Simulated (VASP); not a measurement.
# A VASP study of Al2O3 (Corundum) (LDA): structure first, properties next, part 7 of 10

What structure and properties does LDA give Al2O3 (Corundum), and how near are they to the measured ones? The start is a cell from a database of measured crystal structures.

VASP 6.6.1, plane waves and PAW; the level of theory is named at each step.

So far, least gap on mesh and path (eV): step 5 (bands along the symmetry lines (LDA)) 6.40. The relaxed cell has a = 4.734, c = 12.903 Å (conventional setting).

## 9. Dielectric tensor and Born charges (LDA)

Level of this step: LDA; plane waves and PAW (Al, O) (VASP).

The response to a static field gives the electronic dielectric tensor and the Born charges. It needs tightly converged orbitals, hence the small EDIFF.

The input, INCAR:

```
SYSTEM = Al2O3
PREC = Accurate
ENCUT = 520
EDIFF = 1E-08
NELM = 100
ISMEAR = 0
SIGMA = 0.01
LREAL = .FALSE.
ALGO = Normal
GGA = CA
NBANDS = 34
LORBIT = 11
LWAVE = .FALSE.
LCHARG = .FALSE.
KPAR = 8
LEPSILON = .TRUE.
```

The input, POSCAR:

```
Al2O3
1.0
    2.3670620062      1.3666238864      4.3008486415
   -2.3670620062      1.3666238864      4.3008486415
    0.0000000000     -2.7332477729      4.3008486415
Al O
4 6
Direct
    0.3519681835      0.3519681835      0.3519681835
    0.1480318165      0.1480318165      0.1480318165
    0.6480318165      0.6480318165      0.6480318165
    0.8519681835      0.8519681835      0.8519681835
    0.5557658886      0.9442341114      0.2500000000
    0.2500000000      0.5557658886      0.9442341114
    0.9442341114      0.2500000000      0.5557658886
    0.4442341114      0.0557658886      0.7500000000
    0.7500000000      0.4442341114      0.0557658886
    0.0557658886      0.7500000000      0.4442341114
```

The input, KPOINTS:

```
Automatic mesh
0
Gamma
7 7 7
0 0 0
```

PAW data sets: Al and O (LDA family, release 64).

Run with:

```bash
> mpirun -np 8 vasp_std
```

Log:

```text
[... set-up lines as in an earlier step ...]
 entering main loop
       N       E                     dE             d eps       ncg     rms          rms(c)
DAV:   1     0.219635474085E+03    0.21964E+03   -0.25589E+04  2992   0.135E+03
DAV:   2    -0.793220100653E+02   -0.29896E+03   -0.28851E+03  3836   0.293E+02
DAV:   3    -0.914854098835E+02   -0.12163E+02   -0.12122E+02  3850   0.605E+01
DAV:   4    -0.915736192201E+02   -0.88209E-01   -0.88150E-01  3720   0.598E+00
DAV:   5    -0.915744626438E+02   -0.84342E-03   -0.84320E-03  3794   0.578E-01    0.177E+01
DAV:   6    -0.832931521851E+02    0.82813E+01   -0.30039E+01  3618   0.292E+01    0.633E+00
DAV:   7    -0.831908645075E+02    0.10229E+00   -0.92376E-01  3666   0.470E+00    0.320E+00
DAV:   8    -0.831117640584E+02    0.79100E-01   -0.78745E-02  3676   0.209E+00    0.746E-01
DAV:   9    -0.831045883014E+02    0.71758E-02   -0.14135E-02  3794   0.624E-01    0.269E-01
DAV:  10    -0.831046457538E+02   -0.57452E-04   -0.48806E-04  3610   0.137E-01    0.647E-02
DAV:  11    -0.831046277843E+02    0.17969E-04   -0.12965E-04  3674   0.670E-02    0.261E-02
DAV:  12    -0.831046279188E+02   -0.13451E-06   -0.38574E-06  3762   0.133E-02    0.631E-03
DAV:  13    -0.831046276047E+02    0.31408E-06   -0.12113E-06  3678   0.645E-03    0.150E-03
DAV:  14    -0.831046276028E+02    0.19008E-08   -0.45663E-08  3382   0.129E-03
   1 F= -.83104628E+02 E0= -.83104628E+02  d E =-.768570E-32
 Linear response reoptimize wavefunctions to high precision
DAV:   1    -0.831046276031E+02   -0.25830E-09   -0.66390E-09  2740   0.406E-04
DAV:   2    -0.831046276031E+02    0.27285E-11   -0.45681E-10  1996   0.130E-04
 Linear response G [H, r] |phi>, progress :
  Direction:   1
       N       E                     dE             d eps       ncg     rms
RMM:   1    -0.196666317608E+03   -0.19667E+03    0.12975E+02  6916   0.920E+01
RMM:   2    -0.170970074976E+03    0.25696E+02   -0.10657E+01  5152   0.183E+01
RMM:   3    -0.171017339496E+03   -0.47265E-01   -0.10726E-01  5389   0.180E+00
RMM:   4    -0.171018877919E+03   -0.15384E-02   -0.17356E-03  5641   0.235E-01
RMM:   5    -0.171018918025E+03   -0.40107E-04    0.18691E-04  5695   0.414E-02
RMM:   6    -0.171018919366E+03   -0.13411E-05    0.22041E-04  5741   0.183E-02
RMM:   7    -0.171018918545E+03    0.82164E-06    0.22889E-04  5766   0.159E-02
RMM:   8    -0.171018918251E+03    0.29365E-06    0.22226E-04  5665   0.157E-02
RMM:   9    -0.171018917935E+03    0.31666E-06    0.19558E-04  5431   0.157E-02
RMM:  10    -0.171018921672E+03   -0.37375E-05    0.56674E-05  5421   0.158E-02
 Linear response G [H, r] |phi>, progress :
  Direction:   2
       N       E                     dE             d eps       ncg     rms
RMM:   1    -0.198685244278E+03   -0.19869E+03    0.12367E+02  6916   0.923E+01
RMM:   2    -0.172968065437E+03    0.25717E+02   -0.10655E+01  5176   0.183E+01
RMM:   3    -0.173015270881E+03   -0.47205E-01   -0.10685E-01  5408   0.178E+00
RMM:   4    -0.173016619354E+03   -0.13485E-02   -0.20761E-03  5642   0.233E-01
RMM:   5    -0.173016644175E+03   -0.24821E-04   -0.74254E-05  5699   0.405E-02
RMM:   6    -0.173016639367E+03    0.48073E-05    0.17212E-05  5755   0.180E-02
RMM:   7    -0.173016637210E+03    0.21574E-05    0.40308E-05  5773   0.157E-02
RMM:   8    -0.173016636324E+03    0.88602E-06    0.52322E-05  5660   0.155E-02
RMM:   9    -0.173016636898E+03   -0.57421E-06    0.62109E-05  5422   0.155E-02
RMM:  10    -0.173016637997E+03   -0.10987E-05    0.11020E-04  5416   0.155E-02
 Linear response G [H, r] |phi>, progress :
  Direction:   3
       N       E                     dE             d eps       ncg     rms
RMM:   1    -0.196434459479E+03   -0.19643E+03    0.12508E+02  6739   0.922E+01
RMM:   2    -0.171959834925E+03    0.24475E+02   -0.97689E+00  5236   0.175E+01
RMM:   3    -0.172011504101E+03   -0.51669E-01   -0.93447E-02  5333   0.170E+00
RMM:   4    -0.172013221155E+03   -0.17171E-02   -0.21353E-03  5518   0.217E-01
RMM:   5    -0.172013253321E+03   -0.32165E-04   -0.50428E-04  5640   0.384E-02
RMM:   6    -0.172013256987E+03   -0.36667E-05   -0.49939E-04  5705   0.171E-02
RMM:   7    -0.172013256491E+03    0.49609E-06   -0.49174E-04  5729   0.149E-02
RMM:   8    -0.172013257913E+03   -0.14215E-05   -0.49296E-04  5591   0.147E-02
RMM:   9    -0.172013258110E+03   -0.19708E-06   -0.50996E-04  5391   0.147E-02
RMM:  10    -0.172013255340E+03    0.27694E-05   -0.67470E-04  5377   0.147E-02
 Linear response to external field (no local field effect), progress :
  Direction:   1
       N       E                     dE             d eps       ncg     rms          rms(c)
RMM:   1    -0.534242634801E+00   -0.53424E+00   -0.14014E+00  5599   0.279E+00
RMM:   2    -0.533530578312E+00    0.71206E-03   -0.87855E-03  5025   0.411E-01
RMM:   3    -0.533630173654E+00   -0.99595E-04   -0.10214E-04  5391   0.419E-02
RMM:   4    -0.533632001625E+00   -0.18280E-05   -0.26036E-06  5554   0.565E-03
RMM:   5    -0.533632041388E+00   -0.39763E-07   -0.43685E-07  5517   0.139E-03
RMM:   6    -0.533632042604E+00   -0.12158E-08   -0.38514E-07  5093   0.880E-04
RMM:   7    -0.533632042573E+00    0.30629E-10   -0.38224E-07  4682   0.830E-04
RMM:   8    -0.533632042555E+00    0.17844E-10   -0.38241E-07  4579   0.827E-04
RMM:   9    -0.533632042562E+00   -0.64238E-11   -0.38563E-07  4587   0.827E-04
 change of polarisation eV/A/(eV/A) component  1 :     1.067    -0.014    -0.020
 dielectric tensor                  component  1 :     3.314    -0.029    -0.044
 Linear response to external field (no local field effect), progress :
  Direction:   2
       N       E                     dE             d eps       ncg     rms          rms(c)
RMM:   1    -0.554424316583E+00   -0.55442E+00   -0.14705E+00  5613   0.283E+00
RMM:   2    -0.553540475649E+00    0.88384E-03   -0.91234E-03  5050   0.419E-01
RMM:   3    -0.553644276960E+00   -0.10380E-03   -0.10859E-04  5389   0.433E-02
RMM:   4    -0.553646178692E+00   -0.19017E-05   -0.27760E-06  5556   0.582E-03
RMM:   5    -0.553646219594E+00   -0.40902E-07   -0.51425E-07  5473   0.140E-03
RMM:   6    -0.553646220938E+00   -0.13448E-08   -0.45754E-07  5047   0.870E-04
RMM:   7    -0.553646220925E+00    0.13153E-10   -0.45489E-07  4623   0.818E-04
RMM:   8    -0.553646220911E+00    0.14207E-10   -0.45346E-07  4536   0.815E-04
RMM:   9    -0.553646220899E+00    0.12146E-10   -0.44003E-07  4557   0.815E-04
 change of polarisation eV/A/(eV/A) component  2 :    -0.014     1.107    -0.066
 dielectric tensor                  component  2 :    -0.029     3.400    -0.143
 Linear response to external field (no local field effect), progress :
  Direction:   3
       N       E                     dE             d eps       ncg     rms          rms(c)
RMM:   1    -0.533151895006E+00   -0.53315E+00   -0.13910E+00  5614   0.278E+00
RMM:   2    -0.532197570812E+00    0.95432E-03   -0.84203E-03  5085   0.402E-01
RMM:   3    -0.532297848662E+00   -0.10028E-03   -0.10375E-04  5396   0.422E-02
RMM:   4    -0.532299723205E+00   -0.18745E-05   -0.27302E-06  5556   0.561E-03
RMM:   5    -0.532299766093E+00   -0.42888E-07   -0.46477E-07  5500   0.136E-03
RMM:   6    -0.532299767847E+00   -0.17546E-08   -0.41490E-07  5022   0.845E-04
RMM:   7    -0.532299767755E+00    0.92634E-10   -0.41101E-07  4543   0.796E-04
RMM:   8    -0.532299767746E+00    0.82656E-11   -0.40899E-07  4512   0.793E-04
RMM:   9    -0.532299767743E+00    0.37108E-11   -0.39370E-07  4500   0.792E-04
 change of polarisation eV/A/(eV/A) component  3 :    -0.020    -0.066     1.065
 dielectric tensor                  component  3 :    -0.044    -0.143     3.308
 Linear response to external field, progress :
  Direction:   1
       N       E                     dE             d eps       ncg     rms          rms(c)
RMM:   1    -0.544220545298E+00   -0.54422E+00   -0.14348E+00 12745   0.282E+00
RMM:   2    -0.543535892834E+00    0.68465E-03   -0.89705E-03 11515   0.417E-01    0.118E+00
RMM:   3    -0.529266420307E+00    0.14269E-01   -0.94476E-03 11631   0.477E-01    0.690E-01
RMM:   4    -0.544311619167E+00   -0.15045E-01   -0.12315E-02 11970   0.572E-01    0.746E-02
RMM:   5    -0.546903548278E+00   -0.25919E-02   -0.24322E-04 12707   0.866E-02    0.350E-02
RMM:   6    -0.547618756738E+00   -0.71521E-03   -0.46383E-05 12405   0.345E-02    0.584E-03
RMM:   7    -0.547754829238E+00   -0.13607E-03   -0.23788E-06 13022   0.814E-03    0.308E-03
RMM:   8    -0.547805265730E+00   -0.50436E-04   -0.31290E-07 12778   0.223E-03    0.372E-04
RMM:   9    -0.547800975518E+00    0.42902E-05   -0.21166E-07 13037   0.111E-03    0.119E-04
RMM:  10    -0.547801792067E+00   -0.81655E-06   -0.70281E-08 12240   0.812E-04    0.243E-05
RMM:  11    -0.547801914977E+00   -0.12291E-06    0.14226E-06 10903   0.786E-04    0.452E-06
 change of polarisation eV/A/(eV/A) component  1 :     1.030    -0.016    -0.044
 dielectric tensor                  component  1 :     3.234    -0.034    -0.096
 Linear response to external field, progress :
  Direction:   2
       N       E                     dE             d eps       ncg     rms          rms(c)
RMM:   1    -0.544235474654E+00   -0.54424E+00   -0.14349E+00 12769   0.282E+00
RMM:   2    -0.543535102711E+00    0.70037E-03   -0.89667E-03 11543   0.416E-01    0.118E+00
RMM:   3    -0.529265897200E+00    0.14269E-01   -0.94404E-03 11613   0.477E-01    0.690E-01
RMM:   4    -0.544315669209E+00   -0.15050E-01   -0.12343E-02 11942   0.572E-01    0.747E-02
RMM:   5    -0.546905258894E+00   -0.25896E-02   -0.23987E-04 12675   0.856E-02    0.350E-02
RMM:   6    -0.547616433358E+00   -0.71117E-03   -0.46647E-05 12355   0.345E-02    0.583E-03
RMM:   7    -0.547756399876E+00   -0.13997E-03   -0.24961E-06 13002   0.819E-03    0.308E-03
RMM:   8    -0.547805540782E+00   -0.49141E-04   -0.45251E-07 12800   0.223E-03    0.369E-04
RMM:   9    -0.547801095544E+00    0.44452E-05   -0.40941E-07 13047   0.110E-03    0.120E-04
RMM:  10    -0.547801967241E+00   -0.87170E-06   -0.43973E-07 12253   0.810E-04    0.282E-05
RMM:  11    -0.547802107100E+00   -0.13986E-06    0.86072E-07 10964   0.783E-04    0.678E-06
 change of polarisation eV/A/(eV/A) component  2 :    -0.016     1.030     0.000
 dielectric tensor                  component  2 :    -0.034     3.234     0.000
 Linear response to external field, progress :
  Direction:   3
       N       E                     dE             d eps       ncg     rms          rms(c)
RMM:   1    -0.533151895006E+00   -0.53315E+00   -0.13910E+00  5614   0.278E+00
RMM:   2    -0.532197568769E+00    0.95433E-03   -0.84203E-03  5085   0.402E-01    0.117E+00
RMM:   3    -0.519191512166E+00    0.13006E-01   -0.78449E-03  5073   0.443E-01    0.685E-01
RMM:   4    -0.535756779197E+00   -0.16565E-01   -0.13058E-02  5262   0.579E-01    0.602E-02
RMM:   5    -0.537229662981E+00   -0.14729E-02   -0.21612E-04  5530   0.856E-02    0.864E-03
RMM:   6    -0.537429150447E+00   -0.19949E-03   -0.20281E-06  5676   0.765E-03    0.383E-03
RMM:   7    -0.537483182949E+00   -0.54033E-04   -0.61165E-07  5426   0.283E-03    0.432E-04
RMM:   8    -0.537495539079E+00   -0.12356E-04   -0.42972E-07  5732   0.988E-04    0.157E-04
RMM:   9    -0.537494529902E+00    0.10092E-05   -0.41386E-07  5263   0.771E-04    0.187E-05
RMM:  10    -0.537494495578E+00    0.34324E-07   -0.37251E-07  4496   0.738E-04    0.581E-06
 change of polarisation eV/A/(eV/A) component  3 :    -0.020    -0.065     1.012
 dielectric tensor                  component  3 :    -0.044    -0.141     3.193
 Born effective charges drift removed
```

Run time: 1.9 min. Hardware: 8 MPI ranks of Intel Xeon 6975P-C (Granite Rapids), shared host; peak memory 5.7 GiB; 15 min of CPU time.

Parts of OUTCAR (step 9):

```text
   k-points           NKPTS =     44   k-points in BZ     NKDIM =     44   number of bands    NBANDS=     34

   NELECT =      48.0000    total number of electrons

  Total        0.0569402      0.0569402      0.0368851      0.0000000     -0.0000000      0.0000000
  in kB        1.0928627      1.0928627      0.7079421      0.0000000     -0.0000000      0.0000000
  external PRESSURE =       0.9645558 kB  Pullay stress =       0.0000000 kB

 POSITION                                       TOTAL-FORCE (eV/Angst)
 -----------------------------------------------------------------------------------
      0.00000     -0.00000      4.54129         0.000000     -0.000000      0.006436
      0.00000     -0.00000      1.90999         0.000000      0.000000     -0.006436
      0.00000     -0.00000      8.36126         0.000000      0.000000     -0.006436
      0.00000     -0.00000     10.99256         0.000000     -0.000000      0.006436
     -0.91953      1.36662      7.52649         0.000065     -0.000000     -0.000000
     -0.72377     -1.47965      7.52649        -0.000032      0.000056      0.000000
      1.64330      0.11302      7.52649        -0.000032     -0.000056      0.000000
      0.91953     -1.36662      5.37606        -0.000065     -0.000000     -0.000000
      0.72377      1.47965      5.37606         0.000032     -0.000056      0.000000
     -1.64330     -0.11302      5.37606         0.000032      0.000056      0.000000
 -----------------------------------------------------------------------------------
    total drift:                                0.000000      0.000000     -0.000000

 MACROSCOPIC STATIC DIELECTRIC TENSOR (including local field effects in DFT)
 ------------------------------------------------------
           3.233814    -0.000000     0.000000
           0.000000     3.233814    -0.000000
          -0.000000    -0.000000     3.193063
 ------------------------------------------------------

 BORN EFFECTIVE CHARGES (including local field effects) (in |e|, cummulative output)
 ---------------------------------------------------------------------------------
 ion    1
    1     2.94250    -0.02631     0.00000
    2     0.02631     2.94250    -0.00000
    3     0.00000    -0.00000     2.91273
 ion    2
    1     2.94250     0.02631     0.00000
    2    -0.02631     2.94250    -0.00000
    3     0.00000    -0.00000     2.91273
 ion    3
    1     2.94250    -0.02631     0.00000
    2     0.02631     2.94250    -0.00000
    3     0.00000    -0.00000     2.91273
 ion    4
    1     2.94250     0.02631     0.00000
    2    -0.02631     2.94250    -0.00000
    3     0.00000    -0.00000     2.91273
 ion    5
    1    -2.05973     0.00000     0.00000
    2     0.00000    -1.86360     0.24653
    3     0.00000     0.33782    -1.94182
 ion    6
    1    -1.91263     0.08493    -0.21350
    2     0.08493    -2.01070    -0.12327
    3    -0.29256    -0.16891    -1.94182
[...]
2    -0.08493    -2.01070    -0.12327
    3     0.29256    -0.16891    -1.94182

[... 9 parts as in an earlier step ...]

[... 2 further parts left out ...]
```

This step gave:

- irreducible k-points: 44
- Fermi energy: 6.111 eV
- pressure: 0.09646 GPa

Electronic dielectric tensor with local fields:

```
3.23 0.00 0.00
0.00 3.23 0.00
0.00 0.00 3.19
```

Born effective charge (e), principal values of the symmetric part by kind of site:

| atom | atoms with these values | low | middle | high | mean |
| --- | --- | --- | --- | --- | --- |
| Al1 | 4 | 2.91 | 2.94 | 2.94 | 2.93 |
| O5 | 6 | -2.20 | -2.06 | -1.61 | -1.96 |

In full for O5:

```
-2.06  0.00  0.00
 0.00 -1.86  0.25
 0.00  0.34 -1.94
```

The Born charges sum to zero; the printed set may have that rule imposed, so this is no test. The mean dielectric constant is 3.220 here and 3.220 on the 6×6×6 mesh of an earlier step, a measure of its convergence. Born charges and mode vectors give each infrared mode its dipole; summed over the modes, dipole squared over frequency squared adds 6.51 to the electronic 3.22, for a mean static constant of 9.73. The mean Born charge of O, -1.96 e, lies near its nominal -2, though a dynamic charge doesn't by itself measure how ionic a bond is.

(Part 7 of 10 ends here.)

[Lines on the potential files, build, host, timing and source positions are cut from VASP's logs without a mark.]

[Logs are printed without paths, hosts, clocks, repeated set-up lines and the standing remarks that a program may print on its own settings, such as how far it seeks lower states.]

[Hosts, paths, dates, database ids (printed as entryN), source tags and the programs' standing remarks are cut or masked in the printed files.]

[A measured line is paired with the nearest computed mode of its activity, which favours agreement.]
